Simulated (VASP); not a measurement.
BeCr3 in VASP: the effect of U

BeCr3:

```
CELL_PARAMETERS angstrom
3.51121 0.00000 0.00000
0.00000 3.51121 0.00000
0.00000 0.00000 3.51121
ATOMIC_POSITIONS crystal
Cr 0.50000 0.50000 0.00000
Cr 0.50000 0.00000 0.50000
Cr 0.00000 0.50000 0.50000
Be 0.00000 0.00000 0.00000
```

The cell comes from a database or a generator and needn't be the stable form of this composition.

Alike in all runs:

```yaml
Program: VASP 6.6.1
Task: relaxation of cell and atoms
Functional: PBEsol
Potentials_or_basis: VASP PAW PBE potentials, recommended
Cutoff: 600 eV
k_mesh: 6 × 6 × 6
Occupations: fermi-dirac, width 0.05 eV
Spin: collinear spin, ferromagnetic start
Starting_moments: "[3.0, 3.0, 3.0, 0.0] μB"
```

Question: One run gave: pressure 0.0 GPa; moment 12.15 μB; V0 15.48 Å³/atom. Which U did it use?
A. 6
B. 8
C. 5
D. 4
E. 3

Answer: E.

| U | pressure (GPa) | moment (μB) | V0 (Å³/atom) |
| --- | --- | --- | --- |
| 3 | 0.0 | 12.15 | 15.48 |
| 4 | 0.1 | 13.54 | 16.72 |
| 5 | 0.2 | 13.84 | 16.95 |
| 6 | -0.1 | 13.98 | 17.18 |
| 8 | 0.2 | 14.30 | 17.44 |

Caveats: the electronic state changed during the relaxation; the volume moved by over fifteen percent; the potentials were made for another functional, which shifts forces and pressure.

Time and hardware: 5 timed runs behind this (PBEsol+U cell relaxation; inputs of 4 atoms) took 78 s to 11 min of wall time each (median 2.9 min), on one MPI rank of Intel Xeon 6975P-C (Granite Rapids). Launch command: `mpirun -np 1 vasp_std > vasp.out`. The hosts were shared with other jobs, which can slow a run.

A second look at the settings:

The output of some of the VASP runs behind these results holds a warning:

```
Your highest band is occupied at some k-points! Unless you are
performing a calculation for an insulator or semiconductor, without
unoccupied bands, you have included TOO FEW BANDS!! Please increase
the parameter NBANDS in file INCAR to ensure that the highest band
is unoccupied at all k-points. It is always recommended to include
a few unoccupied bands to accelerate the convergence of
molecular-dynamics runs (even for insulators or semiconductors),
since the presence of unoccupied bands improves wavefunction
prediction and helps to suppress 'band-crossings'.
```

With so few bands the highest one wasn't always empty. A run without an empty band can't tell whether further states should be occupied, and if they should, its results are off.

Each run in the table below was done again with the change shown and all else as before. The warning no longer appears. No other runs are compared here.

| run | change | quantity | first run | second run |
| --- | --- | --- | --- | --- |
| BeCr3, PBEsol+U, 6×6×6 mesh, LDAUU 8 0 | NBANDS default → 40 | relaxed volume per atom (Å³) | 17.44 | 17.45 |
| BeCr3, PBEsol+U, 6×6×6 mesh, LDAUU 6 0 | NBANDS default → 40 | size of the cell's net moment (μB) | 13.98 | 13.98 |

The values in the table hardly move, which could only be known by checking.

All runs used VASP 6.6.1, the later ones in a build with local bug fixes. The second runs took 190 s each on one core of an Intel Xeon, on a shared host.
